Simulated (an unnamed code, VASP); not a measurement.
# SiSe2: VASP beside the unnamed code

One calculation is typed for both programs; each brings its own data sets. How far apart do they land? The cell is taken from a series of runs on this material, whose earlier steps may have relaxed, scaled, displaced or heated it; both programs get it as it stands.

Calculated with the unnamed code; plane waves, with VASP 6.6.1 beside it; PBE.

### 1. The structure

The cell holds 3 atoms: 1 Si and 2 Se. Its edges and angles: a = 3.573 Å, b = 3.471 Å, c = 30.460 Å, α = 90.0°, β = 90.0°, γ = 121.0°. Vacuum lies along c.

Coordinates:

```
Si Se
1.0
     3.57335    0.00000    0.00000
    -1.78668    2.97559    0.00000
     0.00000    0.00000   30.46000
Si Se
1 2
Direct
  0.33362 0.66724 0.32830
  0.66652 0.33305 0.38042
  0.66652 0.33305 0.27618
```

### 2. VASP: zone-centre phonons, PBE

Second derivatives magnify differences that forces hide, and they need a tight electronic threshold.

Lines of VASP's logs that name or quote its potential files are left out.

Contents of INCAR:

```
SYSTEM = SiSe2
PREC = Accurate
ENCUT = 500
EDIFF = 1E-08
NELM = 120
ISMEAR = 1
SIGMA = 0.2
LREAL = .FALSE.
ALGO = Normal
GGA = PE
NBANDS = 14
LORBIT = 11
LWAVE = .FALSE.
LCHARG = .FALSE.
ISIF = 2
LDIPOL = .TRUE.
IDIPOL = 3
DIPOL = 0.5 0.5 0.328
LVHAR = .TRUE.
IBRION = 8
LASPH = .TRUE.
GGA_COMPAT = .FALSE.
NELMDL = -8
KPAR = 2
```

Contents of POSCAR:

```
SiSe2
1.0
    3.5733502506      0.0000000000      0.0000000000
   -1.7866751253      2.9755885516      0.0000000000
    0.0000000000      0.0000000000     30.4600000000
Si Se
1 2
Direct
    0.3336204864      0.6672409727      0.3282994091
    0.6665230901      0.3330461803      0.3804187579
    0.6665230901      0.3330461803      0.2761800603
```

Contents of KPOINTS:

```
Automatic mesh
0
Gamma
15 15 1
0 0 0
```

The projector-augmented-wave data sets are Si and Se (PBE family, release 64).

Command:

```bash
$ mpirun -np 2 vasp_std
```

Numbers of over 12 decimals in the logs are rounded to 6 here.

Log:

```text
[banner, memory and clock lines left out]
running    2 mpi-ranks, on    1 nodes
 distrk:  each k-point on    1 cores,    2 groups
 distr:  one band on    1 cores,    1 groups

 POSCAR found type information on POSCAR SiSe
 POSCAR found :  2 types and       3 ions
 LDA part: xc-table for (Slater+PW92), standard interpolation
 POSCAR, INCAR and KPOINTS ok, starting setup
 FFT: planning ... GRIDC
 FFT: planning ... GRID_SOFT
 FFT: planning ... GRID
 WAVECAR not read
 entering main loop
       N       E                     dE             d eps       ncg     rms          rms(c)
DAV:   1     0.117683402208E+03    0.11768E+03   -0.44557E+03  1792   0.745E+02
DAV:   2     0.199613142564E+01   -0.11569E+03   -0.10740E+03  3044   0.131E+02
DAV:   3    -0.119420455984E+02   -0.13938E+02   -0.13652E+02  2386   0.593E+01
DAV:   4    -0.123242905543E+02   -0.38224E+00   -0.37754E+00  2424   0.117E+01
DAV:   5    -0.123322527277E+02   -0.79622E-02   -0.79487E-02  2318   0.169E+00
DAV:   6    -0.123325117273E+02   -0.25900E-03   -0.25898E-03  2456   0.323E-01
DAV:   7    -0.123325212976E+02   -0.95704E-05   -0.95702E-05  2478   0.549E-02
DAV:   8    -0.123325216864E+02   -0.38877E-06   -0.38888E-06  2670   0.108E-02    0.526E+00
DAV:   9    -0.121894666896E+02    0.14305E+00   -0.15417E-01  2134   0.222E+00    0.313E+00
DAV:  10    -0.121631944031E+02    0.26272E-01   -0.11924E-01  2296   0.194E+00    0.414E-01
DAV:  11    -0.121629936599E+02    0.20074E-03   -0.91429E-03  2266   0.587E-01    0.295E-01
DAV:  12    -0.121630134841E+02   -0.19824E-04   -0.81189E-04  2524   0.184E-01    0.106E-01
DAV:  13    -0.121630626372E+02   -0.49153E-04   -0.16196E-04  2370   0.793E-02    0.353E-02
DAV:  14    -0.121631028554E+02   -0.40218E-04   -0.52231E-05  2266   0.437E-02    0.147E-02
[...]
DAV:  21    -0.121632310246E+02   -0.15809E-05   -0.15344E-08  2216   0.410E-04    0.320E-04
DAV:  22    -0.121632327713E+02   -0.17467E-05   -0.19841E-08  2168   0.467E-04    0.124E-04
DAV:  23    -0.121632331380E+02   -0.36673E-06   -0.87176E-09  2040   0.260E-04    0.136E-04
DAV:  24    -0.121632334997E+02   -0.36164E-06   -0.55195E-10  1814   0.152E-04    0.684E-05
DAV:  25    -0.121632336725E+02   -0.17277E-06    0.23747E-10  1706   0.967E-05    0.578E-05
DAV:  26    -0.121632337898E+02   -0.11731E-06    0.39792E-10  1676   0.741E-05    0.754E-06
DAV:  27    -0.121632338117E+02   -0.21964E-07    0.10508E-09  1748   0.371E-05    0.565E-06
DAV:  28    -0.121632338175E+02   -0.57856E-08    0.11694E-09  1532   0.196E-05
   1 F= -.12163234E+02 E0= -.12163276E+02  d E =0.128031E-03
 Linear response reoptimize wavefunctions to high precision
DAV:   1    -0.121632338199E+02   -0.23447E-08    0.11846E-09  1604   0.116E-05
DAV:   2    -0.121632338199E+02    0.10459E-10    0.11979E-09  1676   0.538E-06
DAV:   3    -0.121632338199E+02   -0.25921E-10    0.11998E-09  1526   0.246E-06
 Linear response DOF=           6
 Linear response progress:
  Degree of freedom:   1/  6
       N       E                     dE             d eps       ncg     rms          rms(c)
RMM:   1    -0.162982488088E-01   -0.16298E-01    0.48447E-03  7506   0.797E-01
RMM:   2    -0.145940636709E-01    0.17042E-02   -0.10534E-03  5137   0.195E-01    0.676E-02
RMM:   3    -0.145552150152E-01    0.38849E-04   -0.37195E-05  5190   0.381E-02    0.400E-02
RMM:   4    -0.145237430693E-01    0.31472E-04   -0.19013E-05  5101   0.303E-02    0.423E-03
RMM:   5    -0.145040138411E-01    0.19729E-04   -0.76883E-07  5429   0.565E-03    0.165E-03
RMM:   6    -0.144953172924E-01    0.86965E-05   -0.13538E-07  5588   0.198E-03    0.553E-04
RMM:   7    -0.144960576252E-01   -0.74033E-06   -0.21233E-08  5481   0.737E-04    0.985E-05
RMM:   8    -0.144959391221E-01    0.11850E-06   -0.14367E-08  5711   0.145E-04    0.321E-05
RMM:   9    -0.144960593654E-01   -0.12024E-06   -0.14501E-08  5617   0.704E-05    0.654E-06
RMM:  10    -0.144960363038E-01    0.23062E-07   -0.72488E-09  5810   0.198E-05    0.359E-06
RMM:  11    -0.144960406008E-01   -0.42970E-08   -0.20373E-09  5622   0.149E-05    0.764E-07
 first order change of Fermi-energy   0.18032E-03
 force on displaced ion       1 direction 1 :  -2.478  -0.001   0.000
 Linear response progress:
  Degree of freedom:   2/  6
       N       E                     dE             d eps       ncg     rms          rms(c)
RMM:   1    -0.160626458281E-01   -0.16063E-01    0.53035E-03  4241   0.797E-01
RMM:   2    -0.143641976298E-01    0.16984E-02   -0.10672E-03  2905   0.196E-01    0.685E-02
RMM:   3    -0.143257006344E-01    0.38497E-04   -0.39140E-05  2898   0.380E-02    0.403E-02
RMM:   4    -0.142942157915E-01    0.31485E-04   -0.18926E-05  2941   0.295E-02    0.444E-03
RMM:   5    -0.142779405680E-01    0.16275E-04   -0.77601E-07  3133   0.545E-03    0.182E-03
RMM:   6    -0.142680780353E-01    0.98625E-05   -0.19300E-07  3122   0.226E-03    0.532E-04
RMM:   7    -0.142684789425E-01   -0.40091E-06   -0.19107E-08  3140   0.733E-04    0.149E-04
RMM:   8    -0.142685096627E-01   -0.30720E-07   -0.14671E-09  3230   0.180E-04    0.371E-05
RMM:   9    -0.142686426729E-01   -0.13301E-06   -0.26890E-10  3173   0.849E-05    0.127E-05
RMM:  10    -0.142686325982E-01    0.10075E-07   -0.14242E-10  3277   0.310E-05    0.846E-06
RMM:  11    -0.142686160886E-01    0.16510E-07   -0.13610E-09  3230   0.485E-05    0.523E-06
[...]
RMM:  11    -0.285885700990E-01   -0.78884E-05   -0.23705E-07  3279   0.134E-03    0.415E-04
RMM:  12    -0.285893018030E-01   -0.73170E-06   -0.11418E-07  3413   0.633E-04    0.166E-04
RMM:  13    -0.285894750141E-01   -0.17321E-06   -0.62778E-08  3338   0.432E-04    0.808E-05
RMM:  14    -0.285895299911E-01   -0.54977E-07    0.35224E-08  3500   0.271E-04    0.530E-05
RMM:  15    -0.285889165333E-01    0.61346E-06    0.28235E-08  3515   0.191E-04    0.286E-05
RMM:  16    -0.285883598455E-01    0.55669E-06    0.17271E-09  3500   0.115E-04    0.143E-05
RMM:  17    -0.285880926856E-01    0.26716E-06    0.49391E-08  3449   0.455E-05    0.593E-06
RMM:  18    -0.285878222515E-01    0.27043E-06    0.39180E-08  3451   0.359E-05    0.644E-06
RMM:  19    -0.285877644903E-01    0.57761E-07    0.36218E-08  3029   0.166E-05    0.971E-07
RMM:  20    -0.285877507180E-01    0.13772E-07    0.38776E-08  2970   0.136E-05    0.138E-06
RMM:  21    -0.285877522906E-01   -0.15726E-08    0.45643E-08  2422   0.102E-05    0.407E-07
 first order change of Fermi-energy   0.12527E+00
 force on displaced ion       1 direction 3 :   0.000   0.001  -6.452
 Linear response progress:
  Degree of freedom:   4/  6
       N       E                     dE             d eps       ncg     rms          rms(c)
RMM:   1    -0.747385126176E-01   -0.74739E-01    0.53507E-02  7422   0.158E+00
RMM:   2    -0.749896597640E-01   -0.25115E-03   -0.25197E-03  5056   0.298E-01    0.102E-01
RMM:   3    -0.752477405553E-01   -0.25808E-03   -0.13177E-04  5159   0.652E-02    0.558E-02
RMM:   4    -0.756867882254E-01   -0.43905E-03   -0.70381E-05  5198   0.469E-02    0.751E-03
RMM:   5    -0.756730907807E-01    0.13697E-04   -0.30662E-06  5522   0.998E-03    0.245E-03
RMM:   6    -0.756738531601E-01   -0.76238E-06   -0.96906E-08  5707   0.196E-03    0.116E-03
RMM:   7    -0.756822336574E-01   -0.83805E-05   -0.42710E-08  5324   0.101E-03    0.241E-04
RMM:   8    -0.756841496165E-01   -0.19160E-05   -0.21087E-08  5759   0.340E-04    0.654E-05
RMM:   9    -0.756841115643E-01    0.38052E-07    0.10242E-09  5755   0.111E-04    0.295E-05
RMM:  10    -0.756840715746E-01    0.39990E-07   -0.22265E-08  5674   0.735E-05    0.110E-05
RMM:  11    -0.756841963399E-01   -0.12477E-06   -0.11307E-08  5967   0.337E-05    0.503E-06
RMM:  12    -0.756842204710E-01   -0.24131E-07    0.10309E-08  5432   0.284E-05    0.594E-07
RMM:  13    -0.756842197538E-01    0.71719E-09    0.60319E-09  4914   0.208E-05    0.277E-07
 first order change of Fermi-energy  -0.40329E-04
 force on displaced ion       2 direction 1 :   1.534  -0.001   0.000
 Linear response progress:
  Degree of freedom:   5/  6
       N       E                     dE             d eps       ncg     rms          rms(c)
RMM:   1    -0.739117827710E-01   -0.73912E-01    0.51341E-02  4180   0.157E+00
RMM:   2    -0.740397767483E-01   -0.12799E-03   -0.24483E-03  2857   0.297E-01    0.100E-01
RMM:   3    -0.742990699200E-01   -0.25929E-03   -0.12398E-04  2955   0.634E-02    0.555E-02
RMM:   4    -0.747322544453E-01   -0.43318E-03   -0.67866E-05  3029   0.456E-02    0.869E-03
RMM:   5    -0.747347086131E-01   -0.24542E-05   -0.36512E-06  3190   0.912E-03    0.509E-03
RMM:   6    -0.747215265991E-01    0.13182E-04   -0.79097E-07  3085   0.486E-03    0.139E-03
RMM:   7    -0.747296167269E-01   -0.80901E-05   -0.35428E-08  3254   0.127E-03    0.403E-04
RMM:   8    -0.747337864790E-01   -0.41698E-05   -0.28056E-09  2998   0.505E-04    0.898E-05
RMM:   9    -0.747341935059E-01   -0.40703E-06   -0.41202E-09  3252   0.192E-04    0.372E-05
RMM:  10    -0.747341675312E-01    0.25975E-07   -0.74011E-09  3284   0.817E-05    0.109E-05
RMM:  11    -0.747342892573E-01   -0.12173E-06   -0.59133E-09  3341   0.402E-05    0.764E-06
RMM:  12    -0.747343077544E-01   -0.18497E-07    0.44172E-09  3334   0.505E-05    0.452E-06
RMM:  13    -0.747343008901E-01    0.68643E-08   -0.36864E-09  3491   0.378E-05    0.220E-06
 first order change of Fermi-energy  -0.13318E-01
 force on displaced ion       2 direction 2 :   0.000   0.994  -0.274
 Linear response progress:
  Degree of freedom:   6/  6
       N       E                     dE             d eps       ncg     rms          rms(c)
RMM:   1    -0.117423275845E+00   -0.11742E+00    0.24428E-01  4922   0.187E+00
RMM:   2    -0.117214799202E+00    0.20848E-03   -0.52817E-03  3141   0.527E-01    0.209E-01
RMM:   3    -0.114897137437E+00    0.23177E-02   -0.95402E-03  3305   0.280E-01    0.171E-01
[... 3 lines left out ...]
RMM:   7    -0.113568814923E+00   -0.11826E-03   -0.33400E-06  3221   0.775E-03    0.242E-03
RMM:   8    -0.113606050026E+00   -0.37235E-04   -0.82297E-07  3180   0.310E-03    0.130E-03
RMM:   9    -0.113665063124E+00   -0.59013E-04   -0.20709E-06  3175   0.420E-03    0.688E-04
RMM:  10    -0.113690484381E+00   -0.25421E-04   -0.10788E-06  3343   0.262E-03    0.323E-04
RMM:  11    -0.113697691788E+00   -0.72074E-05   -0.10541E-07  3268   0.110E-03    0.203E-04
RMM:  12    -0.113701075095E+00   -0.33833E-05   -0.81920E-08  3465   0.128E-03    0.991E-05
RMM:  13    -0.113700305332E+00    0.76976E-06    0.27278E-07  3444   0.333E-04    0.655E-05
RMM:  14    -0.113699133044E+00    0.11723E-05   -0.80951E-08  3428   0.457E-04    0.358E-05
RMM:  15    -0.113698295437E+00    0.83761E-06    0.47122E-07  3375   0.132E-04    0.246E-05
RMM:  16    -0.113696839695E+00    0.14557E-05   -0.10256E-09  3461   0.126E-04    0.919E-06
RMM:  17    -0.113696589291E+00    0.25040E-06    0.77821E-08  3415   0.523E-05    0.520E-06
RMM:  18    -0.113696284559E+00    0.30473E-06    0.72921E-09  3408   0.495E-05    0.277E-06
RMM:  19    -0.113696314833E+00   -0.30274E-07    0.20543E-08  3142   0.305E-05    0.147E-06
RMM:  20    -0.113696344359E+00   -0.29526E-07   -0.52889E-10  2998   0.239E-05    0.133E-06
RMM:  21    -0.113696435091E+00   -0.90732E-07   -0.15289E-09  2977   0.236E-05    0.647E-07
RMM:  22    -0.113696474919E+00   -0.39828E-07   -0.30275E-09  2726   0.211E-05    0.350E-07
RMM:  23    -0.113696507438E+00   -0.32519E-07   -0.29149E-09  2719   0.207E-05    0.135E-07
RMM:  24    -0.113696513455E+00   -0.60169E-08   -0.27499E-09  1923   0.195E-05    0.690E-08
 first order change of Fermi-energy   0.53987E+00
 force on displaced ion       2 direction 3 :   0.000  -0.270 -13.439
 Linear response finished
```

Parts of OUTCAR (step 2):

```text
ion  position               nearest neighbor table
   1  0.334  0.667  0.328-   3 2.54   2 2.54   3 2.59   2 2.59   3 2.59   2 2.59
   2  0.667  0.333  0.380-   1 2.54   1 2.59   1 2.59
   3  0.667  0.333  0.276-   1 2.54   1 2.59   1 2.59

  LATTYP: Found a base centered orthorhombic cell.
 ALAT       =     3.5733502506
 B/A-ratio  =     1.6654334688
 C/A-ratio  =     8.5242133751

 Subroutine GETGRP returns: Found  4 space group operations
 (whereof  2 operations were pure point group operations)

The static configuration has the point symmetry C_1h.
 The point group associated with its full space group is C_2v.

 Found     64 irreducible k-points:

   k-points           NKPTS =     64   k-points in BZ     NKDIM =     64   number of bands    NBANDS=     14

   dimension x,y,z NGX =    28 NGY =   28 NGZ =  224
   dimension x,y,z NGXF=    56 NGYF=   56 NGZF=  448

   ENCUT  =  500.0 eV  36.75 Ry    6.06 a.u.   6.52  6.33 55.54*2*pi/ulx,y,z

   NELECT =      16.0000    total number of electrons

 k-points in reciprocal lattice and weights: Automatic mesh
   0.00000000  0.00000000  0.00000000       0.004
   0.06666667  0.00000000  0.00000000       0.018
   0.13333333  0.00000000  0.00000000       0.018
   0.20000000  0.00000000  0.00000000       0.018
   0.26666667  0.00000000  0.00000000       0.018
   0.33333333  0.00000000  0.00000000       0.018
   0.40000000  0.00000000  0.00000000       0.018
   0.46666667  0.00000000  0.00000000       0.018
   0.00000000  0.06666667  0.00000000       0.009
[...]
0.00000000  0.46666667  0.00000000       0.009
   0.06666667  0.46666667  0.00000000       0.009

 dipolmoment           0.000000      0.000000      0.000000 electrons x Angstroem

 average (electrostatic) potential at core
       1 -94.0754       2 -61.6120       3 -61.6120

  Total       -2.0094884     -0.6231016      0.0555168      0.0000000      0.0000000      0.0000000
  in kB       -9.9407172     -3.0824150      0.2746354      0.0000000      0.0000000      0.0000000
  external PRESSURE =      -4.2494989 kB  Pullay stress =       0.0000000 kB

  energy-cutoff  :      500.00
  volume of cell :      323.88
      direct lattice vectors                 reciprocal lattice vectors
     3.573350251  0.000000000  0.000000000     0.279849421  0.168033984  0.000000000
    -1.786675125  2.975588552  0.000000000     0.000000000  0.336067969  0.000000000
     0.000000000  0.000000000 30.460000000     0.000000000  0.000000000  0.032829941

 POSITION                                       TOTAL-FORCE (eV/Angst)
 -----------------------------------------------------------------------------------
      0.00000      1.98543     10.00000        -0.000000     -0.001884      0.000000
      1.78668      0.99101     11.58756         0.000000      0.000942      0.018997
      1.78668      0.99101      8.41244         0.000000      0.000942     -0.018997
 -----------------------------------------------------------------------------------
    total drift:                                0.000000     -0.000133     -0.000002

 Eigenvectors and eigenvalues of the dynamical matrix
 ----------------------------------------------------

   1 f  =   10.249737 THz    64.400999 2PiTHz  341.894435 cm-1    42.389488 meV
             X         Y         Z           dx          dy          dz
      0.000000  1.985435 10.000000    -0.000000    0.000000   -0.759899
      1.786675  0.991008 11.587555     0.000000    0.009729    0.459545
      1.786675  0.991008  8.412445     0.000000   -0.009729    0.459545

   2 f  =    6.766659 THz    42.516173 2PiTHz  225.711451 cm-1    27.984641 meV
             X         Y         Z           dx          dy          dz
      0.000000  1.985435 10.000000    -0.000000   -0.263654   -0.000000
      1.786675  0.991008 11.587555     0.000000    0.078539    0.677551
      1.786675  0.991008  8.412445     0.000000    0.078539   -0.677551

   3 f  =    5.986726 THz    37.615708 2PiTHz  199.695681 cm-1    24.759098 meV
             X         Y         Z           dx          dy          dz
      0.000000  1.985435 10.000000    -0.000000   -0.882862    0.000000
      1.786675  0.991008 11.587555     0.000000    0.263349   -0.202299
      1.786675  0.991008  8.412445     0.000000    0.263349    0.202299

   4 f  =    5.038984 THz    31.660873 2PiTHz  168.082430 cm-1    20.839556 meV
             X         Y         Z           dx          dy          dz
      0.000000  1.985435 10.000000     0.921513   -0.000000   -0.000000
      1.786675  0.991008 11.587555    -0.274604   -0.000000   -0.000000
      1.786675  0.991008  8.412445    -0.274604    0.000000   -0.000000

   5 f/i=    0.000962 THz     0.006044 2PiTHz    0.032085 cm-1     0.003978 meV
             X         Y         Z           dx          dy          dz
      0.000000  1.985435 10.000000    -0.000000   -0.388641    0.000000
      1.786675  0.991008 11.587555    -0.000000   -0.651521   -0.000094
      1.786675  0.991008  8.412445    -0.000000   -0.651521    0.000094

   6 f/i=    0.001241 THz     0.007798 2PiTHz    0.041398 cm-1     0.005133 meV
             X         Y         Z           dx          dy          dz
      0.000000  1.985435 10.000000     0.388348   -0.000000    0.000000
      1.786675  0.991008 11.587555     0.651608   -0.000000   -0.000000
      1.786675  0.991008  8.412445     0.651608   -0.000000    0.000000

   7 f/i=    3.229963 THz    20.294455 2PiTHz  107.739962 cm-1    13.358047 meV
             X         Y         Z           dx          dy          dz
      0.000000  1.985435 10.000000    -0.000000    0.000000    0.593449
      1.786675  0.991008 11.587555    -0.000000   -0.278116    0.496549
      1.786675  0.991008  8.412445     0.000000    0.278116    0.496549

   8 f/i=    3.456701 THz    21.719090 2PiTHz  115.303120 cm-1    14.295758 meV
             X         Y         Z           dx          dy          dz
      0.000000  1.985435 10.000000     0.000000    0.000000   -0.265275
      1.786675  0.991008 11.587555     0.000000   -0.650044   -0.205567
      1.786675  0.991008  8.412445    -0.000000    0.650044   -0.205567

   9 f/i=    3.650274 THz    22.935348 2PiTHz  121.760035 cm-1    15.096314 meV
             X         Y         Z           dx          dy          dz
      0.000000  1.985435 10.000000    -0.000000    0.000000   -0.000000
      1.786675  0.991008 11.587555    -0.707107   -0.000000   -0.000000
      1.786675  0.991008  8.412445     0.707107    0.000000   -0.000000

 ELASTIC MODULI CONTR FROM IONIC RELAXATION (kBar)
 Direction    XX          YY          ZZ          XY          YZ          ZX
 --------------------------------------------------------------------------------
 XX          -2.3997     -1.2045    -15.1439     -0.0000     -0.0000     -0.0000
 YY          -1.2045     -0.6046     -7.6731     -0.0000     -0.0000     -0.0000
 ZZ         -15.1439     -7.6731   -347.9407      0.0000     -0.0000      0.0000
 XY          -0.0000     -0.0000      0.0000     -1.2604     -0.0000      0.0000
 YZ          -0.0000     -0.0000     -0.0000     -0.0000     -0.0885      0.0000
 ZX          -0.0000     -0.0000      0.0000      0.0000      0.0000      0.0000
 --------------------------------------------------------------------------------

 vacuum level on the upper side and lower side of the slab         2.043         2.043
```

Energies printed during the response cycles are not total energies of the cell.

### Rerun: the dipole correction in a response run

The input of VASP's phonon run in step 2 combines linear response (IBRION = 8) with the dipole correction (LDIPOL). VASP doesn't warn of that, but in this version the combination can spoil the modes that move atoms along the normal. The modes show it: a free slab can be moved in any direction at no cost, so three of them must be zero, yet only two lie within 10 cm⁻¹ of zero.

The rerun leaves the dipole correction out. Changes to INCAR:

```diff
-LDIPOL = .TRUE.
-IDIPOL = 3
-DIPOL = 0.5 0.5 0.328
-LVHAR = .TRUE.
-KPAR = 2
+KPAR = 8
```

KPAR shares the k points among the ranks. The runs side by side:

| run | LDIPOL |
| --- | --- |
| first run | on |
| rerun | off |
| finite displacements | on |

The modes in cm⁻¹, with imaginary ones negative and each column sorted, so that a row need not be the same vibration throughout:

| no. | first run | rerun | finite displacements |
| --- | --- | --- | --- |
| 1 | -121.8 | -121.8 | -121.8 |
| 2 | -115.3 | -114.2 | -114.3 |
| 3 | -107.7 | 0.0 | -0.1 |
| 4 | 0.0 | 0.0 | 0.0 |
| 5 | 0.0 | 0.0 | 0.0 |
| 6 | 168.1 | 168.1 | 168.0 |
| 7 | 199.7 | 199.7 | 199.7 |
| 8 | 225.7 | 225.6 | 225.6 |
| 9 | 341.9 | 353.9 | 354.4 |

Finite displacements (IBRION = 6) are an independent check, and do work with the dipole correction. Row by row, the rerun and that check differ by at most 0.5 cm⁻¹. The first run was on 2 MPI ranks of Intel Xeon Platinum 8375C at 2.90GHz (Ice Lake), shared host. The new runs used another build of VASP 6.6.1, on 8 MPI ranks of AMD EPYC (Zen 4) in a virtual machine, shared host.

Row by row, the first run and the rerun differ most at no. 3 (-107.7 against 0.0 cm⁻¹) and no. 9 (341.9 against 353.9 cm⁻¹). These values supersede the first ones. Other numbers and conclusions above still rest on the first settings, and may be off too.

[end of part 1 of 2]

[Lines on the potential files, build, host, timing and source positions are cut from VASP's logs without a mark.]

[Logs are printed without paths, hosts, clocks, repeated set-up lines and the standing remarks that a program may print on its own settings, such as how far it seeks lower states.]

[Hosts, paths, dates, database ids (printed as entryN), source tags and the programs' standing remarks are cut or masked in the printed files.]

[VASP runs that did not converge can be left out without a line of their own.]
